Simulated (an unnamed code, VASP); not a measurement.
# Al2O3 (Corundum): VASP beside the unnamed code, part 2 of 2

Aim: how closely do two programs agree when they are given the same cell, functional and k mesh? The cell is taken from a series of runs on this material, whose earlier steps may have relaxed, scaled, displaced or heated it; both programs get it as it stands.

VASP 6.6.1 and the unnamed code.

So far: The starting structure; VASP: G0W0 gap, LDA.

### 3. The unnamed code: G0W0 gap, LDA

Level of this step: the unnamed code beside VASP: G0W0 on Kohn-Sham DFT, plane waves, LDA (unnamed code).

The unnamed code runs on its default PAW (the set named soft_2) files.

The same cell, functional (in two slightly different forms) and mesh now go to the unnamed code, which takes its cutoff from its data sets.

The input, input.yaml:

```yaml
crystal:
  lattice:
    - [2.38025, 1.3742379782, 4.3318666667]
    - [-2.38025, 1.3742379782, 4.3318666667]
    - [0.0, -2.7484759565, 4.3318666667]
  atoms:
    - { symbol: Al, position: [0.35216, 0.35216, 0.35216] }
    - { symbol: Al, position: [0.14784, 0.14784, 0.14784] }
    - { symbol: Al, position: [0.64784, 0.64784, 0.64784] }
    - { symbol: Al, position: [0.85216, 0.85216, 0.85216] }
    - { symbol: O, position: [0.55668, 0.94332, 0.25] }
    - { symbol: O, position: [0.25, 0.55668, 0.94332] }
    - { symbol: O, position: [0.94332, 0.25, 0.55668] }
    - { symbol: O, position: [0.44332, 0.05668, 0.75] }
    - { symbol: O, position: [0.75, 0.44332, 0.05668] }
    - { symbol: O, position: [0.05668, 0.75, 0.44332] }
kpoints:
  mp_grid: { grid: [4, 4, 4] }
hamiltonian:
  xc: lda
scf:
  occupations: { method: fixed }
gw:
  n_empty_bands: 354
  ecut_chi: 150.0
  qp_bands: [v3, c3]
  qp_kpoints: band_edges
  screening: { model: contour_deformation }
```

Numbers of over 12 decimals in the logs are rounded to 6 here.

The log of the run:

```text
GPUs: using 1 of 1 available (devices: 1).
Engine: dft, x86_64-unknown-linux-gnu
Pseudopotentials: kind: paw
Pseudopotential: Al, paw, valence charge 3, recommended cutoff 420 eV (normal), Al.paw
Pseudopotential: O, paw, valence charge 6, recommended cutoff 420 eV (normal), O.paw
Functional definition: SPW92
  exchange = slater_x
  correlation = pw_c
device memory: the entry about to start is reckoned to put 1.6 GiB on a device that reports 71.1 GiB free (of which the cap on the GPU budget leaves the run 24.0 GiB)
GPU FFT provider: cuFFT
GPU libraries: cuBLAS 13.8.1, cuFFT 12.4.0, cuSOLVER 12.3.2
Crystal: 10 atoms, lattice volume = 85.018 Å³
Basis set: ecut = 420 eV, 1653 PW (Γ)
Bands: 34, of which v1, the nominal top of the filled ones, is band 24 counted from 1 (23 counted from 0)
Symmetry: 12 space group operations
Space group: R-3c (ITA 167), of the structure as read, at distance tolerance 4.4e-5 Å
k-points: 13 of 64
Non-local potential: Al, projectors of the file, l = 0: 2, l = 1: 2, l = 2: 1
Non-local potential: O, projectors of the file, l = 0: 2, l = 1: 2, l = 2: 1
PAW form: soft (Blöchl's): semilocal exchange-correlation on the pseudo side does not see the compensation charge
PAW frozen core: Al, regenerated for the run's functional, and the local potential with it (the file was generated under x = pbe(κ = 0.804, μ = 0.219515), c = pbe(β = 0.066725))
PAW frozen core: O, regenerated for the run's functional, and the local potential with it (the file was generated under x = pbe(κ = 0.804, μ = 0.219515), c = pbe(β = 0.066725))
PAW one-centre angular grid: Al, 110 points (default); XC on 64 Gauss nodes
PAW one-centre angular grid: O, 110 points (default); XC on 64 Gauss nodes
Initial density: superposition of atomic densities (neutral atoms: chi_scale 0, normalization atom), corrected by the library's trained network
Initial wavefunctions: pseudopotential atomic-orbital guess
GPU buffer pool allocated for 46656 grid points (all kernels)
GPU transforms: local potential and band sums: pruned to the plane-wave sphere, on 36×36×36
Functional: x = slater, c = lda
SCF iter   1: F=—  HF=-5399.892798 eV  |F-HF|=—  |Δ(HF+E_count)|=         —  Δρ=1.72e-2  dr2=2.17e-1  ethr=1.77e-3  ⟨swp⟩=5.2  Hψ=1783  notcnv=0  defer=91
preconditioner: auto → Resta (q_TF=auto, 2.480 Å⁻¹)  ε∞=3.6  [insulator: Δε(μ)=6.017 eV  Ē_g=17.234 eV  n_scr=20 (ndim 8)  ℏωp=27.9 eV  f_vac=0.000  ε∞_Penn≈3.6]
SCF iter   2: F=—  HF=-5399.827198 eV  |F-HF|=—  |Δ(HF+E_count)|=   6.56e-2  Δρ=3.97e-3  dr2=5.30e-3  ethr=4.52e-4  ⟨swp⟩=2.6  Hψ=822  notcnv=0  defer=103
SCF iter   3: F=—  HF=-5399.825666 eV  |F-HF|=—  |Δ(HF+E_count)|=   1.53e-3  Δρ=1.94e-3  dr2=1.66e-3  ethr=1.10e-5  ⟨swp⟩=2.1  Hψ=428  notcnv=0  defer=104
SCF iter   4: F=—  HF=-5399.825046 eV  |F-HF|=—  |Δ(HF+E_count)|=   6.20e-4  Δρ=1.32e-4  dr2=9.08e-6  ethr=3.45e-6  ⟨swp⟩=3.0  Hψ=657  notcnv=0  defer=104
SCF iter   5: F=—  HF=-5399.825044 eV  |F-HF|=—  |Δ(HF+E_count)|=   1.65e-6  Δρ=1.62e-5  dr2=1.38e-7  ethr=1.89e-8  ⟨swp⟩=1.7  Hψ=576  notcnv=0  defer=72
SCF iter   6: F=-5399.825044 eV  HF=-5399.825044 eV  |F-HF|=8.49e-10  |Δ(HF+E_count)|=  6.37e-10  Δρ=2.56e-6  dr2=5.96e-9  ethr=2.08e-10  ⟨swp⟩=10.9  Hψ=2022  notcnv=0
SCF 1 converged in 6 iterations: F = -5399.825044 eV  dr2 = 5.96e-9
  greatest PAW one-centre occupation: 0.853 electrons in one spin orbital (limit 2), on the O atom at site 9 (counted from 0), in its partial waves of l = 0
device memory: the entry about to start is reckoned to put 2.2 GiB on a device that reports 70.0 GiB free (of which the cap on the GPU budget leaves the run 24.0 GiB)
NSCF: frozen V_eff on 13 k-points
the band table was solved once the SCF had ended and its energy, with any forces and stress, was formed, with the checks that follow a solve (1799 applications of the Hamiltonian). They found nothing against the state; the energy, forces and stress were not computed again (output.eigenvalues in the input reference)
device memory: the entry about to start is reckoned to put 4.4 GiB on a device that reports 70.0 GiB free (of which the cap on the GPU budget leaves the run 24.0 GiB)
NSCF: frozen V_eff on 13 k-points
G₀W₀ screening: q 1/13
G₀W₀ screening: q 1/13 (q-point 5)
G₀W₀ screening: q 3/13 (q-point 2)
G₀W₀ screening: q 3/13 (q-point 4)
G₀W₀ screening: q 5/13 (q-point 6)
G₀W₀ screening: q 5/13 (q-point 9)
G₀W₀ screening: q 7/13 (q-point 10)
G₀W₀ screening: q 7/13 (q-point 11)
G₀W₀ screening: q 9/13 (q-point 12)
G₀W₀ screening: q 9/13 (q-point 3)
G₀W₀ screening: q 11/13 (q-point 7)
G₀W₀ screening: q 11/13 (q-point 8)
G₀W₀ screening: q 13/13
G₀W₀ self-energy: k 1/11
G₀W₀ self-energy: k 2/11
G₀W₀ self-energy: k 3/11
G₀W₀ self-energy: k 4/11
G₀W₀ self-energy: k 5/11
G₀W₀ self-energy: k 6/11
G₀W₀ self-energy: k 7/11
G₀W₀ self-energy: k 8/11
G₀W₀ self-energy: k 9/11
G₀W₀ self-energy: k 10/11
G₀W₀ self-energy: k 11/11
[...]
SCF converged after 6 iterations
Free energy (F): -5399.825044 eV
Harris-Foulkes:  -5399.825044 eV  (|F-HF|=8.49e-10)
Internal energy: -5399.825044 eV  (E = F + TS)
E sigma→0 (E₀):  -5399.825044 eV
Fermi energy:    7.394957 eV
--- Per-component energies (eV) ---
  E_band       = 52.334863
  E_kinetic    = 1175.834584
  E_local      = -1977.624725  (includes V_loc(G=0)·N_el)
  E_nonlocal   = 338.482472
  E_hartree    = 724.524735
  E_xc         = -603.899267
  E_vxc        = -691.792695  (∫ρ·V_xc dr)
  E_paw        = -2660.232107  (= ΣΔE_a)
  E_vpaw       = -241.629968  (= ΣTr[D̂ρ^β])
  E_aug_tail   = 0.015437  (compensation charges beyond the density's cutoff)
  E_ewald      = -2397.730569
  E_core_change = 0.804395  (= ΣΔE_core)
  E_smearing   = -0.000000  (= −TS)
  E_closure    = 0.000000  (closes the sum)
  Σ components = -5399.825044   (vs F -5399.825044, Δ=0.00e0)
--- Band table (eV; the first three rows and the last of 13) ---
  k-point 0: bands = [... 20 lower, 6.8974, 7.3544, 7.3544, 7.3950, 13.5550, 16.3737, 17.9133, 18.7442, ... 6 higher]
  k-point 1: bands = [... 20 lower, 6.6263, 6.9451, 7.2431, 7.2833, 14.7885, 17.2537, 17.3574, 17.9528, ... 6 higher]
  k-point 2: bands = [... 20 lower, 6.4772, 6.4772, 7.1213, 7.1213, 16.7026, 16.7026, 16.8739, 16.8739, ... 6 higher]
  k-point 12: bands = [... 20 lower, 7.0116, 7.0116, 7.0116, 7.0116, 15.9473, 15.9473, 18.2123, 18.2123, ... 6 higher]
--- G₀W₀: contour deformation, 6 samples at zero and on the imaginary axis and 2 off it, 64 q-points, 354 empty bands' worth ---
  eigenvalues of the whole cell's RPA ε∞ on this k-mesh (on a slab, of 1 + 4πα/V) = 3.1267, 3.1581, 3.1581; static W/v taken at q = 0 is 0.317639
  bands read: the sum over 378 bands ends inside a degenerate multiplet in 1 slot, whose members it reads at an even weight; the widest, k=12: bands 377 to 380 (counted from 1) at 2/4 each
  gw.qp_kpoints: band_edges: 11 of 13 stored k-points solved, in 1 pass; an edge of the gap read off the rows below is read off those points alone
    valence top: of the k-points left out ik 10 came nearest to being solved in a further pass, in band 24 (counted from 1, as in the quasiparticle table): it holds the edge there only if its correction is more favourable than any solved in that band by at least 0.517 eV; those differ by 0.102 eV
    conduction bottom: of the k-points left out ik 10 came nearest to being solved in a further pass, in band 25 (counted from 1, as in the quasiparticle table): it holds the edge there only if its correction is more favourable than any solved in that band by at least 2.766 eV; those differ by 0.258 eV
    ik  band        ε_KS         Σx   Σc(E_QP)       V_xc       Z   E_QP_lin       E_QP  E_QP is
     0    22      7.3544   -26.9232     4.1732   -21.5166  0.8049     6.1108     6.1210  root
     0    23      7.3544   -26.9232     4.1732   -21.5166  0.8049     6.1108     6.1210  root
     0    24      7.3950   -26.8441     4.1181   -21.5140  0.8056     6.1732     6.1829  root
     0    25     13.5550   -11.5265    -4.0025   -17.0619  0.8476    15.0985    15.0878  root
     0    26     16.3737    -8.0214    -4.4735   -14.1097  0.8533    18.0024    17.9885  root
     0    27     17.9133   -10.1079    -4.7430   -16.9925  0.8435    20.0824    20.0549  root
     1    22      6.9451   -26.4560     4.3022   -20.8375  0.8024     5.6164     5.6288  root
     1    23      7.2431   -26.7404     4.2249   -21.2497  0.8040     5.9663     5.9773  root
     1    24      7.2833   -26.7318     4.1958   -21.2854  0.8043     6.0221     6.0327  root
     1    25     14.7885   -12.0948    -4.0730   -17.8270  0.8407    16.4612    16.4477  root
     1    26     17.2537    -9.5443    -4.6073   -16.0815  0.8469    19.2046    19.1835  root
     1    27     17.3574    -8.7846    -4.5746   -15.1257  0.8457    19.1421    19.1240  root
     2    22      6.4772   -26.0507     4.4000   -20.2542  0.8007     5.0659     5.0807  root
     2    23      7.1213   -26.5391     4.2811   -20.9592  0.8029     5.8106     5.8225  root
     2    24      7.1213   -26.5391     4.2811   -20.9592  0.8029     5.8106     5.8225  root
     2    25     16.7026    -9.8211    -4.4485   -16.0153  0.8416    18.4656    18.4482  root
     2    26     16.7026    -9.8211    -4.4485   -16.0153  0.8416    18.4656    18.4482  root
     2    27     16.8739   -10.1939    -4.5741   -16.6475  0.8440    18.7732    18.7533  root
     3    22      6.7969   -26.2727     4.3783   -20.5392  0.8010     5.4282     5.4418  root
     3    23      7.1287   -26.6008     4.1870   -21.1477  0.8045     5.8516     5.8626  root
     3    24      7.2293   -26.7577     4.2237   -21.2664  0.8040     5.9508     5.9618  root
     3    25     15.0448   -12.0634    -4.1118   -17.8594  0.8397    16.7431    16.7289  root
     3    26     17.3237    -9.6019    -4.6139   -16.1542  0.8466    19.2833    19.2620  root
     3    27     17.3789    -8.7522    -4.5624   -15.0635  0.8447    19.1455    19.1277  root
[...]
9    26     16.7815   -11.7778    -4.5217   -18.2106  0.8340    18.7141    18.6926  root
     9    27     16.9643    -7.5768    -4.4804   -13.7149  0.8511    18.6374    18.6220  root
    12    22      7.0116   -26.6748     4.2631   -21.1178  0.8034     5.7061     5.7177  root
    12    23      7.0116   -26.6748     4.2631   -21.1178  0.8034     5.7061     5.7177  root
    12    24      7.0116   -26.6748     4.2631   -21.1178  0.8034     5.7061     5.7177  root
    12    25     15.9473   -10.5824    -4.3513   -16.6411  0.8415    17.6704    17.6546  root
    12    26     15.9473   -10.5824    -4.3513   -16.6411  0.8415    17.6704    17.6546  root
    12    27     18.2123    -7.1914    -4.7051   -13.6995  0.8540    20.0344    20.0153  root
```

Wall time 9.8 s (1 × NVIDIA H100 80GB HBM3 (shared by up to 3 runs) with 3 threads of AMD EPYC 7R13 (Zen 3), shared host).

### 4. Differences

Known differences besides the potentials themselves: the two LDA forms differ slightly; fixed occupations in the unnamed code, narrow Gaussian smearing in VASP; the cutoff is 420 eV in the unnamed code and 440 eV in VASP; VASP's log shows a relativistic correction to its local exchange, the unnamed code's none; the unnamed code integrates over frequency by contour deformation, VASP on a grid of NOMEGA points; the unnamed code's G0W0 levels solve the quasiparticle equation, VASP's are linearised. Total energies have different zeros and are not compared.

The two programs side by side:

```csv
quantity,unnamed code,VASP,difference
G0W0 gap on the mesh (eV),8.90,8.83,+0.07
Kohn-Sham gap under it (eV),6.16,6.17,-0.01
```

### 5. Outcome

| Quantity | Value |
| --- | --- |
| difference in G0W0 gap on the mesh (G0W0 gap, LDA) | 0.075 eV |

The difference in G0W0 gap on the mesh is 0.075 eV (G0W0 gap, LDA). Such differences can come from data sets, numerical settings and the points named under the comparisons, not from the functional's error against experiment.

[Lines on the potential files, build, host, timing and source positions are cut from VASP's logs without a mark.]

[Logs are printed without paths, hosts, clocks, repeated set-up lines and the standing remarks that a program may print on its own settings, such as how far it seeks lower states.]

[Hosts, paths, dates, database ids (printed as entryN), source tags and the programs' standing remarks are cut or masked in the printed files.]
